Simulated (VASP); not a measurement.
Th: single point with PBE

The system is Th, in a box.

```
Th
1.0
    10.00000    0.00000    0.00000
     0.00000   10.00000    0.00000
     0.00000    0.00000   10.00000
Th
1
Direct
  0.01300 0.02700 0.04100
```

| Item | Value |
| --- | --- |
| Program | VASP 6.6.1 |
| Task | single point |
| Functional | PBE |
| Potentials or basis | VASP PAW PBE potentials, release 64 (Th) |
| Cutoff | 400 eV |
| k mesh | 1 × 1 × 1 |
| Occupations | fermi-dirac, width 0.1 eV |
| Spin | collinear spin, ferromagnetic start |
| Starting moments | [2.18] μB |

The gap between the frontier levels is zero (filled and empty bands touch) and the net moment is 2.00 μB per cell. The site moments are Th +1.16 μB and the valence electrons inside the program's atomic spheres are Th 9.08.

Levels at points of the mesh, in eV from the Fermi level:
Spin up:
```
           k point  band 2  band 3  band 4  band 5  band 6  band 7  band 8  band 9
(0.00, 0.00, 0.00)  -19.62  -19.62  -19.62   -1.32    0.06    0.06    0.06    0.10
```
Spin down:
| k point | band 1 | band 2 | band 3 | band 4 | band 5 | band 6 | band 7 | band 8 | band 9 | band 10 |
| --- | --- | --- | --- | --- | --- | --- | --- | --- | --- | --- |
| (0.00, 0.00, 0.00) | -41.27 | -18.93 | -18.93 | -18.93 | -0.67 | 0.78 | 0.78 | 0.78 | 0.78 | 0.81 |

It took 2.9 min on 1 thread of Intel(R) Xeon(R) Platinum 8375C CPU @ 2.90GHz (Ice Lake) (shared host), peak memory 0.91 GiB.

Caveat: spin-orbit coupling is left out, which moves the levels of the heavy elements.

Refining the calculation:

The output of the VASP run above holds a warning:

```
Your highest band is occupied at some k-points! Unless you are
performing a calculation for an insulator or semiconductor, without
unoccupied bands, you have included TOO FEW BANDS!! Please increase
the parameter NBANDS in file INCAR to ensure that the highest band
is unoccupied at all k-points. It is always recommended to include
a few unoccupied bands to accelerate the convergence of
molecular-dynamics runs (even for insulators or semiconductors),
since the presence of unoccupied bands improves wavefunction
prediction and helps to suppress 'band-crossings'.
```

With 16 bands the highest one wasn't always empty. A run without an empty band can't tell whether further states should be occupied, and if they should, its results are off.

So the calculation was run again with this line in the INCAR, all else as before:

```
NBANDS = 23
```

The warning no longer appears.

|  | first run | second run |
| --- | --- | --- |
| size of the cell's net moment (μB) | 2.00 | 2.00 |

Here the values hardly move, which could only be known by checking.

Both runs used VASP 6.6.1, the later one in a build with local bug fixes. The second took 139 s on one core of an Intel Xeon Platinum 8259CL, on a shared host.

Command line:

```sh
cat potpaw_PBE.64/Th/POTCAR > POTCAR
mpirun -np 1 vasp_gam > vasp.out
```
